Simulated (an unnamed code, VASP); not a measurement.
# Cross-check of TiS2 between VASP and the unnamed code

One calculation is typed for both programs; each brings its own data sets. How far apart do they land? The cell is taken from a series of runs on this material, whose earlier steps may have relaxed, scaled, displaced or heated it; both programs get it as it stands.

Main program and level: unnamed code; plane waves, with VASP 6.6.1 beside it; LDA.

## (1) Set-up

The cell holds 3 atoms: 1 Ti and 2 S. Cell: a = 3.320 Å, b = 3.295 Å, c = 29.504 Å, α = 90.0°, β = 90.0°, γ = 120.2°. Vacuum lies along c.

## (2) VASP: zone-centre phonons, LDA

Second derivatives magnify differences that forces hide, and they need a tight electronic threshold.

Lines of VASP's logs that name or quote its potential files are left out.

The input, INCAR:

```
SYSTEM = TiS2
PREC = Accurate
ENCUT = 500
EDIFF = 1E-08
NELM = 120
ISMEAR = 1
SIGMA = 0.2
LREAL = .FALSE.
ALGO = Normal
GGA = CA
NBANDS = 18
LASPH = .TRUE.
LORBIT = 11
LWAVE = .FALSE.
LCHARG = .FALSE.
ISIF = 2
LDIPOL = .TRUE.
IDIPOL = 3
DIPOL = 0.5 0.5 0.339
LVHAR = .TRUE.
IBRION = 8
GGA_COMPAT = .FALSE.
NELMDL = -8
KPAR = 2
```

The input, POSCAR:

```
TiS2
1.0
    3.3200996716      0.0000000000      0.0000000000
   -1.6600498358      2.8465377521      0.0000000000
    0.0000000000      0.0000000000     29.5040000000
Ti S
1 2
Direct
    0.0000000000      0.0000000000      0.3389370933
    0.3340911793      0.6681823587      0.3871633406
    0.6659088207      0.3318176413      0.2907108460
```

The input, KPOINTS:

```
Automatic mesh
0
Gamma
15 15 1
0 0 0
```

PAW data sets: Ti_sv and S (LDA family, release 64).

Command:

```bash
$ mpirun -np 2 vasp_std
```

Numbers of over 12 decimals in the logs are rounded to 6 here.

Log:

```text
[banner, memory and clock lines left out]
running    2 mpi-ranks, on    1 nodes
 distrk:  each k-point on    1 cores,    2 groups
 distr:  one band on    1 cores,    1 groups

 POSCAR found type information on POSCAR TiS
 POSCAR found :  2 types and       3 ions
 LDA part: xc-table for (Slater(with rela. corr.)+CA(PZ))
 , standard interpolation
 POSCAR, INCAR and KPOINTS ok, starting setup
 FFT: planning ... GRIDC
 FFT: planning ... GRID_SOFT
 FFT: planning ... GRID
 WAVECAR not read
 entering main loop
       N       E                     dE             d eps       ncg     rms          rms(c)
DAV:   1     0.174682603885E+03    0.17468E+03   -0.10589E+04  2816   0.982E+02
DAV:   2     0.156002469594E+01   -0.17312E+03   -0.16872E+03  3036   0.246E+02
DAV:   3    -0.240556437170E+02   -0.25616E+02   -0.25362E+02  3914   0.875E+01
DAV:   4    -0.251863207036E+02   -0.11307E+01   -0.11288E+01  3194   0.181E+01
DAV:   5    -0.252635231596E+02   -0.77202E-01   -0.77191E-01  3588   0.374E+00
DAV:   6    -0.252643917643E+02   -0.86860E-03   -0.86857E-03  3302   0.469E-01
DAV:   7    -0.252644222705E+02   -0.30506E-04   -0.30506E-04  3568   0.757E-02
DAV:   8    -0.252644225530E+02   -0.28246E-06   -0.28280E-06  3384   0.831E-03    0.152E+01
DAV:   9    -0.228118867400E+02    0.24525E+01   -0.27093E+01  2928   0.459E+01    0.103E+01
DAV:  10    -0.222455871107E+02    0.56630E+00   -0.16086E+01  3044   0.319E+01    0.627E+00
DAV:  11    -0.219046375359E+02    0.34095E+00   -0.37197E+00  2622   0.164E+01    0.252E+00
DAV:  12    -0.218439839566E+02    0.60654E-01   -0.30736E-01  2732   0.486E+00    0.866E-01
DAV:  13    -0.218380620363E+02    0.59219E-02   -0.23911E-02  3000   0.119E+00    0.513E-01
DAV:  14    -0.218391435938E+02   -0.10816E-02   -0.74560E-03  2688   0.582E-01    0.403E-01
[...]
DAV:  25    -0.218375736142E+02   -0.67480E-05   -0.91004E-07  2954   0.689E-03    0.873E-04
DAV:  26    -0.218375753489E+02   -0.17347E-05   -0.47509E-08  3122   0.136E-03    0.104E-03
DAV:  27    -0.218375773326E+02   -0.19836E-05   -0.81022E-08  2596   0.160E-03    0.717E-04
DAV:  28    -0.218375778412E+02   -0.50861E-06   -0.97935E-09  2382   0.541E-04    0.220E-04
DAV:  29    -0.218375779723E+02   -0.13113E-06   -0.12943E-09  1900   0.257E-04    0.123E-04
DAV:  30    -0.218375781064E+02   -0.13406E-06   -0.35316E-10  1766   0.108E-04    0.120E-04
DAV:  31    -0.218375781366E+02   -0.30248E-07   -0.11557E-10  1794   0.104E-04    0.746E-05
DAV:  32    -0.218375781422E+02   -0.56011E-08    0.16840E-10  1516   0.470E-05
   1 F= -.21837578E+02 E0= -.21837897E+02  d E =0.956914E-03
 Linear response reoptimize wavefunctions to high precision
DAV:   1    -0.218375781454E+02   -0.31300E-08    0.19112E-10  1696   0.284E-05
DAV:   2    -0.218375781454E+02   -0.16371E-10    0.21506E-10  1532   0.106E-05
 Linear response DOF=           6
 Linear response progress:
  Degree of freedom:   1/  6
       N       E                     dE             d eps       ncg     rms          rms(c)
RMM:   1    -0.688552481336E+00   -0.68855E+00    0.14824E+01  2327   0.126E+02
RMM:   2    -0.662597336812E+00    0.25955E-01   -0.28031E-01  3936   0.441E+00    0.249E-01
RMM:   3    -0.660448631395E+00    0.21487E-02   -0.23863E-02  4600   0.100E+00    0.127E-01
RMM:   4    -0.660527822885E+00   -0.79191E-04   -0.14869E-02  5338   0.492E-01    0.333E-02
RMM:   5    -0.661693701174E+00   -0.11659E-02   -0.14681E-03  5661   0.187E-01    0.171E-02
RMM:   6    -0.662292808738E+00   -0.59911E-03   -0.37847E-04  5509   0.864E-02    0.960E-03
RMM:   7    -0.662426784498E+00   -0.13398E-03   -0.10289E-04  5387   0.460E-02    0.382E-03
RMM:   8    -0.662512993629E+00   -0.86209E-04   -0.46115E-05  5802   0.245E-02    0.104E-03
RMM:   9    -0.662501945149E+00    0.11048E-04   -0.29614E-05  6046   0.143E-02    0.579E-04
RMM:  10    -0.662508313006E+00   -0.63679E-05   -0.22487E-05  5987   0.885E-03    0.217E-04
RMM:  11    -0.662515384243E+00   -0.70712E-05   -0.18617E-05  5975   0.613E-03    0.127E-04
[...]
RMM:  10    -0.767857077886E+00    0.11717E-03   -0.41152E-05  5001   0.257E-02    0.156E-02
RMM:  11    -0.767770971166E+00    0.86107E-04   -0.51669E-05  5080   0.307E-02    0.172E-02
RMM:  12    -0.767813176792E+00   -0.42206E-04   -0.15087E-05  5317   0.138E-02    0.163E-02
RMM:  13    -0.768025007204E+00   -0.21183E-03   -0.13278E-05  4749   0.156E-02    0.408E-03
RMM:  14    -0.768126020987E+00   -0.10101E-03   -0.13352E-05  4951   0.969E-03    0.189E-03
RMM:  15    -0.768138851953E+00   -0.12831E-04   -0.10479E-05  4973   0.623E-03    0.847E-04
RMM:  16    -0.768155318605E+00   -0.16467E-04   -0.92239E-06  5278   0.472E-03    0.245E-03
RMM:  17    -0.768121650511E+00    0.33668E-04   -0.58148E-06  4856   0.405E-03    0.550E-04
RMM:  18    -0.768102522896E+00    0.19128E-04   -0.48090E-06  5367   0.295E-03    0.400E-04
RMM:  19    -0.768093366483E+00    0.91564E-05   -0.53164E-06  5634   0.218E-03    0.688E-04
RMM:  20    -0.768097105608E+00   -0.37391E-05   -0.30680E-06  5068   0.180E-03    0.302E-04
RMM:  21    -0.768099274533E+00   -0.21689E-05   -0.16961E-06  5278   0.150E-03    0.878E-05
RMM:  22    -0.768098503633E+00    0.77090E-06   -0.96236E-07  5576   0.116E-03    0.577E-05
RMM:  23    -0.768098632129E+00   -0.12850E-06   -0.58000E-07  5679   0.959E-04    0.517E-05
[...]
RMM:  41    -0.768097749970E+00    0.34965E-08   -0.71129E-07  4923   0.140E-04    0.260E-05
RMM:  42    -0.768097748683E+00    0.12867E-08   -0.63264E-07  4959   0.129E-04    0.280E-05
RMM:  43    -0.768097748612E+00    0.71494E-10   -0.54711E-07  4107   0.120E-04    0.315E-05
RMM:  44    -0.768097748156E+00    0.45587E-09   -0.48294E-07  4197   0.111E-04    0.338E-05
RMM:  45    -0.768097747255E+00    0.90055E-09   -0.41544E-07  4114   0.103E-04    0.363E-05
RMM:  46    -0.768097747568E+00   -0.31244E-09   -0.37213E-07  4007   0.965E-05    0.387E-05
RMM:  47    -0.768097747668E+00   -0.99712E-10   -0.32197E-07  3983   0.901E-05    0.408E-05
RMM:  48    -0.768097754802E+00   -0.71346E-08   -0.28287E-07  3970   0.844E-05    0.434E-05
 first order change of Fermi-energy   0.18101E+00
 force on displaced ion       1 direction 3 :   0.000  -0.188 -37.836
 Linear response progress:
  Degree of freedom:   4/  6
       N       E                     dE             d eps       ncg     rms          rms(c)
RMM:   1    -0.112600554344E+00   -0.11260E+00   -0.17208E-01 10014   0.200E+00
RMM:   2    -0.955579228424E-01    0.17043E-01   -0.11626E-02  7971   0.653E-01    0.115E-01
RMM:   3    -0.961075356812E-01   -0.54961E-03   -0.13311E-03  8759   0.212E-01    0.535E-02
RMM:   4    -0.965273759604E-01   -0.41984E-03   -0.56857E-04  9760   0.101E-01    0.205E-02
RMM:   5    -0.966795371771E-01   -0.15216E-03   -0.11584E-04 10305   0.457E-02    0.970E-03
RMM:   6    -0.966556938886E-01    0.23843E-04   -0.25518E-05  9846   0.219E-02    0.553E-03
RMM:   7    -0.966591025425E-01   -0.34087E-05   -0.19848E-05  9873   0.116E-02    0.201E-03
RMM:   8    -0.966675705123E-01   -0.84680E-05   -0.47239E-06 10779   0.562E-03    0.111E-03
RMM:   9    -0.966691154719E-01   -0.15450E-05    0.67120E-07 10667   0.285E-03    0.366E-04
RMM:  10    -0.966692712586E-01   -0.15579E-06   -0.16573E-06 10817   0.152E-03    0.942E-05
RMM:  11    -0.966689298420E-01    0.34142E-06   -0.12181E-06 10908   0.840E-04    0.620E-05
RMM:  12    -0.966688447115E-01    0.85130E-07   -0.19373E-06 10985   0.458E-04    0.450E-05
RMM:  13    -0.966687553846E-01    0.89327E-07   -0.64487E-07 10935   0.263E-04    0.346E-05
RMM:  14    -0.966687396430E-01    0.15742E-07   -0.70621E-07 10954   0.154E-04    0.105E-05
RMM:  15    -0.966687769340E-01   -0.37291E-07   -0.22834E-07 10963   0.950E-05    0.787E-06
RMM:  16    -0.966687942738E-01   -0.17340E-07   -0.13259E-07 11059   0.611E-05    0.230E-06
RMM:  17    -0.966687984860E-01   -0.42122E-08   -0.49441E-08 10575   0.426E-05    0.156E-06
 first order change of Fermi-energy  -0.13680E-02
 force on displaced ion       2 direction 1 :  -4.365   0.007  -0.000
 Linear response progress:
  Degree of freedom:   5/  6
       N       E                     dE             d eps       ncg     rms          rms(c)
RMM:   1    -0.112208993135E+00   -0.11221E+00   -0.17246E-01  5674   0.200E+00
RMM:   2    -0.951960833532E-01    0.17013E-01   -0.11566E-02  4516   0.647E-01    0.114E-01
RMM:   3    -0.957513059249E-01   -0.55522E-03   -0.13713E-03  4918   0.212E-01    0.535E-02
RMM:   4    -0.961751663654E-01   -0.42386E-03   -0.55701E-04  5486   0.101E-01    0.210E-02
RMM:   5    -0.963129335459E-01   -0.13777E-03   -0.11302E-04  5436   0.501E-02    0.142E-02
RMM:   6    -0.963225681391E-01   -0.96346E-05   -0.27484E-05  5198   0.285E-02    0.814E-03
RMM:   7    -0.963058494740E-01    0.16719E-04   -0.79066E-06  5762   0.141E-02    0.246E-03
RMM:   8    -0.963135155538E-01   -0.76661E-05   -0.23324E-05  6076   0.647E-03    0.876E-04
RMM:   9    -0.963157270921E-01   -0.22115E-05    0.82913E-06  6070   0.303E-03    0.614E-04
RMM:  10    -0.963169093789E-01   -0.11823E-05   -0.11569E-05  5988   0.167E-03    0.285E-04
RMM:  11    -0.963160688623E-01    0.84052E-06    0.39066E-06  6193   0.930E-04    0.115E-04
RMM:  12    -0.963158614693E-01    0.20739E-06   -0.58715E-06  6182   0.524E-04    0.900E-05
RMM:  13    -0.963158679470E-01   -0.64777E-08   -0.59078E-08  6195   0.294E-04    0.637E-05
 first order change of Fermi-energy  -0.26442E-01
 force on displaced ion       2 direction 2 :  -0.000  -4.327  -0.118
 Linear response progress:
  Degree of freedom:   6/  6
       N       E                     dE             d eps       ncg     rms          rms(c)
RMM:   1    -0.201899180615E+00   -0.20190E+00   -0.37533E-01  5037   0.307E+00
RMM:   2    -0.146424288627E+00    0.55475E-01   -0.33487E-02  4720   0.865E-01    0.306E-01
RMM:   3    -0.143043456312E+00    0.33808E-02   -0.14658E-02  4830   0.520E-01    0.214E-01
RMM:   4    -0.141649258336E+00    0.13942E-02   -0.20409E-03  4400   0.298E-01    0.749E-02
RMM:   5    -0.141855516750E+00   -0.20626E-03   -0.70460E-04  4751   0.173E-01    0.740E-02
RMM:   6    -0.141970490536E+00   -0.11497E-03   -0.34910E-04  5038   0.111E-01    0.376E-02
RMM:   7    -0.142137572805E+00   -0.16708E-03   -0.11688E-04  5646   0.584E-02    0.148E-02
RMM:   8    -0.142226448919E+00   -0.88876E-04   -0.32363E-05  5676   0.298E-02    0.499E-03
RMM:   9    -0.142279794161E+00   -0.53345E-04   -0.21836E-05  5826   0.147E-02    0.314E-03
RMM:  10    -0.142322708037E+00   -0.42914E-04   -0.12505E-05  5595   0.782E-03    0.171E-03
RMM:  11    -0.142347653896E+00   -0.24946E-04   -0.12213E-05  5463   0.455E-03    0.618E-04
RMM:  12    -0.142375076976E+00   -0.27423E-04   -0.80968E-06  5336   0.341E-03    0.529E-04
RMM:  13    -0.142376938715E+00   -0.18617E-05   -0.80157E-06  5833   0.189E-03    0.277E-04
RMM:  14    -0.142380287462E+00   -0.33487E-05   -0.48176E-06  5725   0.118E-03    0.126E-04
[...]
RMM:  21    -0.142374243627E+00    0.11304E-06   -0.35287E-07  5727   0.597E-05    0.334E-06
RMM:  22    -0.142374285045E+00   -0.41419E-07   -0.19148E-07  6038   0.434E-05    0.340E-06
RMM:  23    -0.142374297179E+00   -0.12133E-07   -0.13841E-07  5835   0.342E-05    0.284E-06
RMM:  24    -0.142374338931E+00   -0.41753E-07   -0.50681E-08  5855   0.298E-05    0.126E-06
RMM:  25    -0.142374396496E+00   -0.57565E-07   -0.85334E-08  5641   0.274E-05    0.900E-07
RMM:  26    -0.142374436158E+00   -0.39661E-07    0.25095E-08  5700   0.253E-05    0.612E-07
RMM:  27    -0.142374456821E+00   -0.20663E-07   -0.62251E-08  5500   0.243E-05    0.197E-07
RMM:  28    -0.142374460333E+00   -0.35122E-08    0.46038E-08  4816   0.238E-05    0.154E-07
 first order change of Fermi-energy  -0.28208E+00
 force on displaced ion       2 direction 3 :  -0.000  -0.115  -4.953
 Linear response finished
```

OUTCAR, selected parts (step 2):

```text
ion  position               nearest neighbor table
   1  0.000  0.000  0.339-   3 2.38   2 2.38   3 2.38   2 2.38   3 2.38   2 2.38
   2  0.334  0.668  0.387-   1 2.38   1 2.38   1 2.38
   3  0.666  0.332  0.291-   1 2.38   1 2.38   1 2.38

  LATTYP: Found a base centered orthorhombic cell.
 ALAT       =     3.3200996716
 B/A-ratio  =     1.7147302995
 C/A-ratio  =     8.8864802019

 Subroutine GETGRP returns: Found  4 space group operations
 (whereof  2 operations were pure point group operations)

The static configuration has the point symmetry C_1h.
 The point group associated with its full space group is C_2h.

 Found     64 irreducible k-points:

   k-points           NKPTS =     64   k-points in BZ     NKDIM =     64   number of bands    NBANDS=     18

   dimension x,y,z NGX =    24 NGY =   24 NGZ =  216
   dimension x,y,z NGXF=    48 NGYF=   48 NGZF=  432

   ENCUT  =  500.0 eV  36.75 Ry    6.06 a.u.   6.05  6.01 53.79*2*pi/ulx,y,z

   NELECT =      24.0000    total number of electrons

 k-points in reciprocal lattice and weights: Automatic mesh
   0.00000000  0.00000000  0.00000000       0.004
   0.06666667  0.00000000  0.00000000       0.018
   0.13333333  0.00000000  0.00000000       0.018
   0.20000000 -0.00000000  0.00000000       0.018
   0.26666667  0.00000000  0.00000000       0.018
   0.33333333  0.00000000  0.00000000       0.018
   0.40000000  0.00000000  0.00000000       0.018
   0.46666667  0.00000000  0.00000000       0.018
   0.00000000  0.06666667  0.00000000       0.009
[...]
0.00000000  0.46666667  0.00000000       0.009
   0.06666667  0.46666667  0.00000000       0.009

 dipolmoment           0.000000      0.000000      0.000000 electrons x Angstroem

 average (electrostatic) potential at core
       1 -84.9988       2 -95.1910       3 -95.1910

  Total        0.0942210      0.4880684      0.0200984      0.0000000      0.0007338      0.0000000
  in kB        0.5413887      2.8044149      0.1154842      0.0000000      0.0042162      0.0000000
  external PRESSURE =       1.1537626 kB  Pullay stress =       0.0000000 kB

  energy-cutoff  :      500.00
  volume of cell :      278.84
      direct lattice vectors                 reciprocal lattice vectors
     3.320099672  0.000000000  0.000000000     0.301195777  0.175651983  0.000000000
    -1.660049836  2.846537752  0.000000000     0.000000000  0.351303965  0.000000000
     0.000000000  0.000000000 29.504000000     0.000000000  0.000000000  0.033893709

 POSITION                                       TOTAL-FORCE (eV/Angst)
 -----------------------------------------------------------------------------------
      0.00000      0.00000     10.00000         0.000000      0.000000      0.000000
     -0.00000      1.90201     11.42287        -0.000000      0.000336      0.016604
      1.66005      0.94453      8.57713         0.000000     -0.000336     -0.016604
 -----------------------------------------------------------------------------------
    total drift:                                0.000000      0.000001      0.000014

 Eigenvectors and eigenvalues of the dynamical matrix
 ----------------------------------------------------

   1 f  =   14.603542 THz    91.756759 2PiTHz  487.121718 cm-1    60.395369 meV
             X         Y         Z           dx          dy          dz
      0.000000  0.000000 10.000000    -0.000000    0.007772    0.960165
     -0.000000  1.902006 11.422867    -0.000000   -0.004942   -0.197452
      1.660050  0.944531  8.577133     0.000000   -0.004942   -0.197452

   2 f  =   10.008061 THz    62.882501 2PiTHz  333.832978 cm-1    41.389995 meV
             X         Y         Z           dx          dy          dz
      0.000000  0.000000 10.000000    -0.000000    0.000000   -0.000000
     -0.000000  1.902006 11.422867    -0.000000   -0.009781   -0.707039
      1.660050  0.944531  8.577133     0.000000    0.009781    0.707039

   3 f  =    7.376466 THz    46.347705 2PiTHz  246.052433 cm-1    30.506600 meV
             X         Y         Z           dx          dy          dz
      0.000000  0.000000 10.000000    -0.000000   -0.000000    0.000000
     -0.000000  1.902006 11.422867    -0.000000    0.707039   -0.009781
      1.660050  0.944531  8.577133     0.000000   -0.707039    0.009781

   4 f  =    7.358324 THz    46.233715 2PiTHz  245.447279 cm-1    30.431570 meV
             X         Y         Z           dx          dy          dz
      0.000000  0.000000 10.000000    -0.000000    0.000000    0.000000
     -0.000000  1.902006 11.422867     0.707107    0.000000   -0.000000
      1.660050  0.944531  8.577133    -0.707107   -0.000000    0.000000

   5 f  =    5.421281 THz    34.062910 2PiTHz  180.834453 cm-1    22.420605 meV
             X         Y         Z           dx          dy          dz
      0.000000  0.000000 10.000000     0.760576    0.000000    0.000000
     -0.000000  1.902006 11.422867    -0.459088    0.000000   -0.000000
      1.660050  0.944531  8.577133    -0.459088   -0.000000    0.000000

   6 f  =    5.207714 THz    32.721030 2PiTHz  173.710632 cm-1    21.537364 meV
             X         Y         Z           dx          dy          dz
      0.000000  0.000000 10.000000     0.000000    0.757922   -0.014756
     -0.000000  1.902006 11.422867    -0.000000   -0.461064   -0.009422
      1.660050  0.944531  8.577133    -0.000000   -0.461064   -0.009422

   7 f/i=    0.011142 THz     0.070005 2PiTHz    0.371643 cm-1     0.046078 meV
             X         Y         Z           dx          dy          dz
      0.000000  0.000000 10.000000    -0.000000    0.652180    0.000364
     -0.000000  1.902006 11.422867    -0.000000    0.536032    0.000305
      1.660050  0.944531  8.577133    -0.000000    0.536032    0.000305

   8 f/i=    0.032523 THz     0.204345 2PiTHz    1.084835 cm-1     0.134502 meV
             X         Y         Z           dx          dy          dz
      0.000000  0.000000 10.000000     0.649249    0.000000    0.000000
     -0.000000  1.902006 11.422867     0.537808    0.000000    0.000000
      1.660050  0.944531  8.577133     0.537808    0.000000    0.000000

   9 f/i=    6.692121 THz    42.047838 2PiTHz  223.225138 cm-1    27.676377 meV
             X         Y         Z           dx          dy          dz
      0.000000  0.000000 10.000000    -0.000000   -0.012486   -0.279045
     -0.000000  1.902006 11.422867    -0.000000    0.008077   -0.678914
      1.660050  0.944531  8.577133    -0.000000    0.008077   -0.678914

 ELASTIC MODULI CONTR FROM IONIC RELAXATION (kBar)
 Direction    XX          YY          ZZ          XY          YZ          ZX
 --------------------------------------------------------------------------------
 XX        -110.4479    -81.9258   -176.7896     -0.0000     51.3197      0.0000
 YY         -81.9258   -116.1229   -180.8799      0.0000    -55.5959     -0.0000
 ZZ        -176.7896   -180.8799   -327.6840      0.0000     -2.0262     -0.0000
 XY          -0.0000      0.0000      0.0000    -18.0113      0.0000     50.8848
 YZ          51.3197    -55.5959     -2.0262      0.0000   -182.3307     -0.0000
 ZX           0.0000     -0.0000     -0.0000     50.8848     -0.0000   -143.7577
 --------------------------------------------------------------------------------

 vacuum level on the upper side and lower side of the slab         2.287         2.287
```

This run has no spin polarisation, so a moment on Ti, if there is one, isn't seen. Energies printed during the response cycles are not total energies of the cell.

## Going back: the dipole correction in a response run

The input of VASP's phonon run in step 2 combines linear response (IBRION = 8) with the dipole correction (LDIPOL). VASP doesn't warn of that, but in this version the combination can spoil the modes that move atoms along the normal. The modes show it: a free slab can be moved in any direction at no cost, so three of them must be zero, yet only two lie within 10 cm⁻¹ of zero.

The rerun leaves the dipole correction out. Changes to INCAR:

```diff
-LDIPOL = .TRUE.
-IDIPOL = 3
-DIPOL = 0.5 0.5 0.339
-LVHAR = .TRUE.
-KPAR = 2
+KPAR = 8
```

KPAR shares the k points among the ranks. Before and after:

| run | LDIPOL |
| --- | --- |
| first run | on |
| rerun | off |
| finite displacements | on |

The modes in cm⁻¹, with imaginary ones negative and each column sorted, so that a row need not be the same vibration throughout:

| no. | first run | rerun | finite displacements |
| --- | --- | --- | --- |
| 1 | -223.2 | -0.6 | -0.6 |
| 2 | -1.1 | -0.3 | -0.4 |
| 3 | -0.4 | 0.0 | -0.2 |
| 4 | 173.7 | 173.2 | 173.2 |
| 5 | 180.8 | 180.2 | 180.4 |
| 6 | 245.4 | 245.4 | 245.4 |
| 7 | 246.1 | 246.1 | 246.4 |
| 8 | 333.8 | 333.7 | 333.7 |
| 9 | 487.1 | 393.7 | 394.1 |

Finite displacements (IBRION = 6) are an independent check, and do work with the dipole correction. Row by row, the rerun and that check differ by at most 0.5 cm⁻¹. The first run was on 2 MPI ranks of Intel Xeon Platinum 8259CL at 2.50GHz (Skylake/Cascade Lake), shared host. The new runs used another build of VASP 6.6.1, on 8 MPI ranks of AMD EPYC (Zen 3) in a virtual machine, shared host.

Row by row, the first run and the rerun differ most at no. 1 (-223.2 against -0.6 cm⁻¹) and no. 9 (487.1 against 393.7 cm⁻¹). These values supersede the first ones. Other numbers and conclusions above still rest on the first settings, and may be off too.

(Part 1 of 2 ends here.)

[Lines on the potential files, build, host, timing and source positions are cut from VASP's logs without a mark.]

[Logs are printed without paths, hosts, clocks, repeated set-up lines and the standing remarks that a program may print on its own settings, such as how far it seeks lower states.]

[Hosts, paths, dates, database ids (printed as entryN), source tags and the programs' standing remarks are cut or masked in the printed files.]

[VASP runs that did not converge can be left out without a line of their own.]
